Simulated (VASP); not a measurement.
Write the native input for VASP 6.6.1 that does the following.

| Item | Value |
| --- | --- |
| Task | single point |
| Functional | PBE |
| Potentials or basis | VASP PAW PBE potentials, release 64 (Mg_sv, Cd_sv_GW, O) |
| Cutoff | 600 eV |
| k mesh | 14 × 14 × 8 |
| Occupations | gaussian, width 0.1 eV |
| Spin | no spin polarisation |
| Dipole correction | no |
| Further INCAR settings | ALGO = Normal; EDIFF = 1e-06; NBANDS = 25 |

The structure of MgCdO lies in POSCAR:

```
MgCdO
1.0
    3.1662189195      0.0000000000      0.0000000000
    0.0000000000      3.1662189195      0.0000000000
    0.0000000000      0.0000000000      6.8890454775
Mg Cd O
1 1 1
Direct
    0.0000000000      0.0000000000      0.5000000000
    0.0000000000      0.0000000000      0.0000000000
    0.5000000000      0.5000000000      0.0000000000
```

The cell was generated, and may not be a known phase.

One way to write it, as run:

INCAR

```
  ALGO = Normal
  EDIFF = 1E-6
  ENCUT = 600
  GGA = PE
  GGA_COMPAT = False
  ISIF = 2
  ISMEAR = 0
  LASPH = True
  LCHARG = False
  LREAL = False
  LWAVE = False
  NBANDS = 25
  NELM = 120
  PREC = Accurate
  SIGMA = 0.1
```

KPOINTS

```
k-points
0
Gamma
  14 14 8
```

Potentials or basis: VASP PAW PBE potentials, release 64 (Mg_sv, Cd_sv_GW, O).

Launch:

```sh
$ cat potpaw_PBE.64/Mg_sv/POTCAR potpaw_PBE.64/Cd_sv_GW/POTCAR potpaw_PBE.64/O/POTCAR > POTCAR
$ mpirun -np 1 vasp_std > vasp.out
```

Results of the run:

```
Pressure               : -0.4 GPa
Band gap on the k mesh : zero (bands 18 and 19 overlap by 3.64 eV)
```

Caveat: the cutoff is under 1.25 times the usual one of these potentials, so pressure, stress and relaxed cells hold a basis-set (Pulay) error.

Run time: 5.4 min on 1 thread of Intel(R) Xeon(R) Platinum 8259CL CPU @ 2.50GHz (Skylake/Cascade Lake), on a shared host, peak memory 0.56 GiB.

Refining the calculation:

A setting needs another look in the VASP run above. ENCUT = 600 eV leaves little margin over the default cutoff (ENMAX) of the Mg_sv potential. An incomplete basis shows most in the stress, where it acts as a false pressure (Pulay stress), and so also in a relaxed cell. The usual choice for stresses is about 1.3 times the largest ENMAX.

So the calculation was run again with this line in the INCAR, and nothing else changed:

```
ENCUT = 650
```

|  | first run | second run |
| --- | --- | --- |
| pressure (GPa) | -0.38 | -0.30 |

Here the changes are small in absolute terms, which could only be known by checking.

Both runs used VASP 6.6.1, the later one in a build with local bug fixes that don't change this comparison. The second took 154 s on one core of an Intel Xeon 6975P-C, on a shared host.
